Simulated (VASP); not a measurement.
# SrHfN2 (R-3m) in VASP: G0W0 quasiparticle levels with r2SCAN

Aim: the G0W0 quasiparticle levels of SrHfN2 with r2SCAN.

Program: VASP 6.6.1. These are calculated values, not measurements. Logs are shortened: lines on timing, memory, paths and dates and some standing lists are left out, and cuts for length are marked.

## Step 1: The cell of the first run

The structure is trigonal, space group R-3m (No. 166). The conventional cell has a = 3.341 Å, b = 3.341 Å, c = 17.711 Å, α = 90.00°, β = 90.00°, γ = 120.00°. Within 3.6 Å of Sr (site symmetry -3m) lie 6 N at 2.63 Å and 6 Sr at 3.34 Å and 6 Hf at 3.53 Å. Within 3.0 Å of Hf (site symmetry -3m) lie 6 N at 2.26 Å. N (site symmetry 3m) has 3 Hf at 2.26 Å and 3 Sr at 2.63 Å and 3 N at 3.03 Å within 3.1 Å.

## Step 2: G0W0 quasiparticle levels, r2SCAN

POSCAR

```
SrHfN2
1.0
    1.6705994468      0.9645210403      5.9037523891
   -1.6705994468      0.9645210403      5.9037523891
    0.0000000000     -1.9290420806      5.9037523891
Sr Hf N
1 1 2
Direct
    0.0000000000      0.0000000000      0.0000000000
    0.5000000000      0.5000000000      0.5000000000
    0.2328027269      0.2328027269      0.2328027269
    0.7671972731      0.7671972731      0.7671972731
```

INCAR.step1

```
SYSTEM = SrHfN2
  PREC = Accurate
  ENCUT = 500
  EDIFF = 1E-8
  ISMEAR = 0
  SIGMA = 0.01
  LREAL = .FALSE.
  LASPH = .TRUE.
  NELM = 80
  ALGO = Normal
  LWAVE = .TRUE.
  LCHARG = .FALSE.
  METAGGA = R2SCAN
  LMIXTAU = .TRUE.
```

INCAR.step2

```
SYSTEM = SrHfN2
  PREC = Accurate
  ENCUT = 500
  EDIFF = 1E-8
  ISMEAR = 0
  SIGMA = 0.01
  LREAL = .FALSE.
  LASPH = .TRUE.
  NELM = 1
  ALGO = Exact
  LWAVE = .TRUE.
  LCHARG = .FALSE.
  METAGGA = R2SCAN
  LMIXTAU = .TRUE.
  NBANDS = 230
  LOPTICS = .TRUE.
  ISTART = 1
```

INCAR.step3

```
SYSTEM = SrHfN2
  PREC = Accurate
  ENCUT = 500
  EDIFF = 1E-8
  ISMEAR = 0
  SIGMA = 0.01
  LREAL = .FALSE.
  LASPH = .TRUE.
  ALGO = EVGW0
  LWAVE = .FALSE.
  LCHARG = .FALSE.
  METAGGA = R2SCAN
  LMIXTAU = .TRUE.
  NELMGW = 1
  NBANDS = 230
  ENCUTGW = 140.0
  NOMEGA = 96
  PRECFOCK = Fast
  ISTART = 1
  NBANDSGW = 24
  OMEGAMAX = 30
```

KPOINTS

```
regular mesh
0
G
  4 4 4
  0 0 0
```

Potentials or basis: VASP PAW PBE potentials, release 64 (Sr_sv_GW, Hf_sv_GW, N_GW).

Launch:

```sh
$ cat potpaw_PBE.64/Sr_sv_GW/POTCAR potpaw_PBE.64/Hf_sv_GW/POTCAR potpaw_PBE.64/N_GW/POTCAR > POTCAR
$ cp INCAR.step1 INCAR
$ mpirun -np 1 vasp_std > vasp.out
$ cp INCAR.step2 INCAR
$ mpirun -np 1 vasp_std > vasp.out
$ cp INCAR.step3 INCAR
$ mpirun -np 1 vasp_std > vasp.out
```

OUTCAR:

```text
SYSTEM = SrHfN2
   PREC = Accurate
   ENCUT = 500
   EDIFF = 1E-8
   ISMEAR = 0
   LREAL = .FALSE.
   LASPH = .TRUE.
   METAGGA = R2SCAN
   NELMGW = 1
   ENCUTGW = 140.0
   PRECFOCK = Fast
   ISTART = 1

 ion  position               nearest neighbor table
   1  0.000  0.000  0.000-   4 2.63   3 2.63   4 2.63   4 2.63   3 2.63   3 2.63
   2  0.500  0.500  0.500-   3 2.26   4 2.26   3 2.26   3 2.26   4 2.26   4 2.26
   3  0.233  0.233  0.233-   2 2.26   2 2.26   2 2.26   1 2.63   1 2.63   1 2.63
   4  0.767  0.767  0.767-   2 2.26   2 2.26   2 2.26   1 2.63   1 2.63   1 2.63

  LATTYP: Found a trigonal (rhomboedric) cell.
 ALAT       =     6.2109174540
 COS(alpha) =     0.8553017937

  Lattice vectors:

 A1 = (   1.6705994468,   0.9645210403,   5.9037523891)
 A2 = (  -1.6705994468,   0.9645210403,   5.9037523891)
 A3 = (   0.0000000000,  -1.9290420806,   5.9037523891)

Analysis of symmetry for initial positions (statically):
=====================================================================
 Subroutine PRICEL returns:
 Original cell was already a primitive cell.

 Routine SETGRP: Setting up the symmetry group for a
 trigonal (rhombohedral) supercell.

 Subroutine GETGRP returns: Found 12 space group operations
 (whereof 12 operations were pure point group operations)
 out of a pool of 12 trial point group operations.

The static configuration has the point symmetry D_3d.

Analysis of symmetry for dynamics (positions and initial velocities):
=====================================================================
 Subroutine PRICEL returns:
 Original cell was already a primitive cell.

 Routine SETGRP: Setting up the symmetry group for a
 trigonal (rhombohedral) supercell.

 Subroutine GETGRP returns: Found 12 space group operations
 (whereof 12 operations were pure point group operations)
 out of a pool of 12 trial point group operations.

The dynamic configuration has the point symmetry D_3d.

 Subroutine INISYM returns: Found 12 space group operations
 (whereof 12 operations are pure point group operations),
 and found     1 'primitive' translations

----------------------------------------------------------------------------------------

                                     Primitive cell

  volume of cell :      57.0773

  direct lattice vectors                    reciprocal lattice vectors
     1.670599447  0.964521040  5.903752389     0.299293766  0.172797336  0.056461266
[... 51 lines left out ...]
  0.500000  0.250000 -0.000000     12.000000
 -0.250000  0.250000  0.000000      6.000000
  0.500000  0.500000  0.000000      3.000000
  0.250000  0.250000  0.250000      2.000000
  0.500000  0.250000  0.250000      6.000000
 -0.250000  0.250000  0.250000      6.000000
  0.500000  0.500000  0.250000      6.000000
 -0.250000  0.500000  0.250000      6.000000
  0.500000  0.500000  0.500000      1.000000
   k-points           NKPTS =     13   k-points in BZ     NKDIM =     64   number of bands    NBANDS=    230
   number of dos      NEDOS =    301   number of ions     NIONS =      4
   total plane-waves  NPLWV = 110592
   dimension x,y,z NGX =    48 NGY =   48 NGZ =   48
   dimension x,y,z NGXF=    96 NGYF=   96 NGZF=   96
   ions per type =               1   1   2
   NGX,Y,Z   is equivalent  to a cutoff of  12.85, 12.85, 12.85 a.u.
   NGXF,Y,Z  is equivalent  to a cutoff of  25.70, 25.70, 25.70 a.u.
 SYSTEM =  SrHfN2
   PREC   = accura    normal or accurate (medium, high low for compatibility)
   ISTART =      1    job   : 0-new  1-cont  2-samecut
   ICHARG =      0    charge: 1-file 2-atom 10-const
   ISPIN  =      1    spin polarized calculation?
   LNONCOLLINEAR =      F non collinear calculations
   LSORBIT =      F    spin-orbit coupling
   LASPH  =      T    aspherical Exc in radial PAW
   ENCUT  =  500.0 eV  36.75 Ry    6.06 a.u.  11.32 11.32 11.32*2*pi/ulx,y,z
   NELM   =     60;   NELMIN=  2; NELMDL=  0     # of ELM steps
   EDIFF  = 0.1E-07   stopping-criterion for ELM
   LREAL  =      F    real-space projection
   EDIFFG = 0.1E-06   stopping-criterion for IOM
   NSW    =      0    number of steps for IOM
   IBRION =     -1    ionic relax: 0-MD 1-quasi-New 2-CG
   NFREE  =      0    steps in history (QN), initial steepest desc. (CG)
   ISIF   =      0    stress and relaxation
   ISYM   =      3    0-nonsym 1-usesym 2-fastsym
   POTIM  = 0.5000    time-step for ionic-motion
   TEBEG  =    0.0;   TEEND  =   0.0 temperature during run
   PSTRESS=    0.0 pullay stress
   NELECT =      32.0000    total number of electrons
   NUPDOWN=      -1.0000    fix difference up-down
   EMIN   =  10.00;   EMAX   =-10.00  energy-range for DOS
   EFERMI =   0.00;   METHOD = LEGACY
   ISMEAR =     0;   SIGMA  =   0.01  broadening in eV -4-tet -1-fermi 0-gaus
   EFERMI_NEDOS =   21; number of points for ismear=-14 and -15
   IALGO  =     38    algorithm
   IMIX   =      4    mixing-type and parameters
     AMIX     =   0.40;   BMIX     =  1.00
     AMIX_MAG =   1.60;   BMIX_MAG =  1.00
  volume/ion in A,a.u.               =      14.27        96.29
  Fermi-wavevector in a.u.,A,eV,Ry     =   1.349906  2.550953 24.793183  1.822248
  Thomas-Fermi vector in A             =   2.477455
   LORBIT       =      0    0 simple, 1 ext, 2 COOP (PROOUT), +10 PAW based schemes
   METAGGA = R2SCAN    functional components
   LHFCALC =     T    Hartree Fock is set to
   PRECFOCK=fast      Normal, Fast or Accurate (Low or Medium for compatibility)
   ENCUT4O =  -1.0   cutoff for four orbital integrals eV
   NKREDX  =     1    reduce k-point grid by
   NKREDY  =     1    reduce k-point grid by
   NKREDZ  =     1    reduce k-point grid by
   AEXX    =    1.0000 exact exchange contribution
   HFSCREEN=    0.0000 screening length (either q_TF or 0.3 A-1)
   HFSCREENC=   0.0000 screening length for correlation (either q_TF or 0.3 A-1)
   ENCUTFOCK=  -1.0 apply spherical cutoff to Coloumb kernel
   IVDW    =     0    specifies the selected vdW correction
   LEPSILON=     F    determine dielectric tensor
   LRPA    =     F    only Hartree local field effects (RPA)
   LRPAFORCE           =     F    calculate RPA forces
   ENCUTGW             = 140.0    cutoff for response function in eV
   ENCUTGWSOFT         = 112.0    soft cutoff for Coulomb kernel in GW response function in eV
   ENCUTLF             =  -1.0    cutoff for local field effects
   NELMGW              =     1    number of iterations in solving QP/BSE equation
   NELMHF              =     1    number of iterations in the inner HF iteration
   NKREDLFX            =     1    NKREDLFY  =   1   NKREDLFZ  =   1
 non-spin polarized calculation
 Gauss-broadening in eV      SIGMA  =   0.01
  energy-cutoff  :      500.00
  volume of cell :       57.08
 maximum number of plane-waves:      1466
 NGX is ok and might be reduce to    48
  NGX = 24; NGY = 24; NGZ = 24
   NGX = 23   NGY = 23   NGZ = 23
 maximum number of plane-waves:       221

 QP shifts <psi_nk| G(iteration)W_0 |psi_nk>: iteration 1
 for sc-GW calculations column KS-energies equals QP-energies in previous step
 and V_xc(KS)=  KS-energies - (<T + V_ion + V_H > + <T+V_H+V_ion>^1  + <V_x>^1)

 k-point   1 :       0.0000    0.0000    0.0000
  band No.  KS-energies  QP-energies   sigma(KS)   V_xc(KS)     V^pw_x(r,r')   Z            occupation Imag(sigma)

      1     -56.2795     -55.7329     -21.5860     -22.5679     -35.1466       0.5567       2.0000       1.2097
      2     -28.3142     -28.5648     -19.0494     -18.6553     -28.9607       0.6357       2.0000       1.0070
      3     -24.2700     -24.9606     -21.5088     -20.5196     -28.1204       0.6982       2.0000       0.4916
      4     -23.8951     -24.6494     -21.8217     -20.7527     -28.2122       0.7056       2.0000       0.3845
      5     -23.8951     -24.6494     -21.8217     -20.7527     -28.2122       0.7056       2.0000       0.3845
      6     -10.2190     -11.1720     -18.2026     -16.8768     -23.4953       0.7188       2.0000       0.4775
[... 352 lines left out ...]
     23      13.7792      13.9292     -11.7851     -11.9796      -6.9685       0.7712       0.0000      -0.1882
     24      15.0059      15.3284     -13.2464     -13.6733      -7.9672       0.7556       0.0000      -0.1911
```

OUTCAR.step1:

```text
SYSTEM = SrHfN2
   PREC = Accurate
   ENCUT = 500
   EDIFF = 1E-8
   ISMEAR = 0
   LREAL = .FALSE.
[... 515 lines left out ...]
      0.00000      0.00000      8.85563         0.000000     -0.000000     -0.000000
      0.00000      0.00000      4.12323        -0.000000     -0.000000     -0.039217
      0.00000      0.00000     13.58803        -0.000000     -0.000000      0.039217
 -----------------------------------------------------------------------------------
    total drift:                                0.000000      0.000000      0.000000

  FREE ENERGIE OF THE ION-ELECTRON SYSTEM (eV)
  ---------------------------------------------------
  free  energy   TOTEN  =       -92.5370848786 eV

  energy  without entropy=      -92.5370848786  energy(sigma->0) =      -92.53708488
```

OUTCAR.step2:

```text
SYSTEM = SrHfN2
   PREC = Accurate
   ENCUT = 500
   EDIFF = 1E-8
   ISMEAR = 0
[... 955 lines left out ...]
     0.00000    12.66929    12.66929    11.36856    -0.00000     0.00000     0.00000
     2.35882     6.98719     6.98719     2.85870     0.00000    -0.00000     0.00000
     4.71764     2.00371     2.00371     4.71798     0.00000     0.00000    -0.00000
     7.07647     5.32912     5.32912     5.37657     0.00000    -0.00000    -0.00000
     9.43529    -1.27901    -1.27901     0.24939     0.00000     0.00000    -0.00000
    11.79411    -1.15316    -1.15316    -1.25602    -0.00000    -0.00000    -0.00000
[... 92 lines left out ...]
   231.16457     0.98449     0.98449     0.98481     0.00000    -0.00000    -0.00000
   233.52339     0.98481     0.98481     0.98513     0.00000    -0.00000    -0.00000
```

Run time: 52 min. Hardware: 1 thread of Intel Xeon 8259CL, shared host; peak memory 0.87 GiB.

What came out:

- Quasiparticle gap: 0.86 eV
- Least direct quasiparticle gap: 1.50 eV
- Band gap of the starting levels on the mesh: 0.62 eV
- Least direct gap of the starting levels on the mesh: 1.22 eV

Caveat: the k points lie up to 0.55 Å⁻¹ apart; screening cutoff and mesh are small and nothing is extrapolated, so the quasiparticle values aren't converged; spin-orbit coupling is left out, which moves the levels of the heavy elements.

A closer look at the VASP input:

The output of the VASP run above holds a warning:

```
Automatic setting of frequency mesh for GW failed. Frequency mesh
properly not suitable for determining QP energies. Consider
increasing number of kpoints.
```

The frequency grid, with NOMEGA = 96 and OMEGAMAX = 30, is too coarse for a Kohn–Sham gap of 0.62 eV. The warning speaks of k-points, but it appears when OMEGAMAX/NOMEGA is more than about half the Kohn–Sham gap, and a denser frequency grid ends it on the same k mesh.

So the calculation was run again with this line in the INCAR, all else as before:

```
NOMEGA = 192
```

The warning no longer appears. A third run, with NOMEGA = 288, tests whether that is enough.

|  | first run | second run | third run |
| --- | --- | --- | --- |
| quasiparticle gap (eV) | 0.86 | 0.83 | 0.82 |
| least direct quasiparticle gap (eV) | 1.50 | 1.47 | 1.47 |

Here the coarse grid did little harm: the three values of the gap lie within 0.04 eV, and those of the direct gap within 0.03 eV. That could only be known by checking. The k mesh, the bands and the response cutoff are unchanged, so this says nothing about their convergence.

All runs used VASP 6.6.1, the later ones in a build with local bug fixes that don't change this comparison. The second took 33 min on one core of an Intel Xeon 6975P-C, on a shared host.
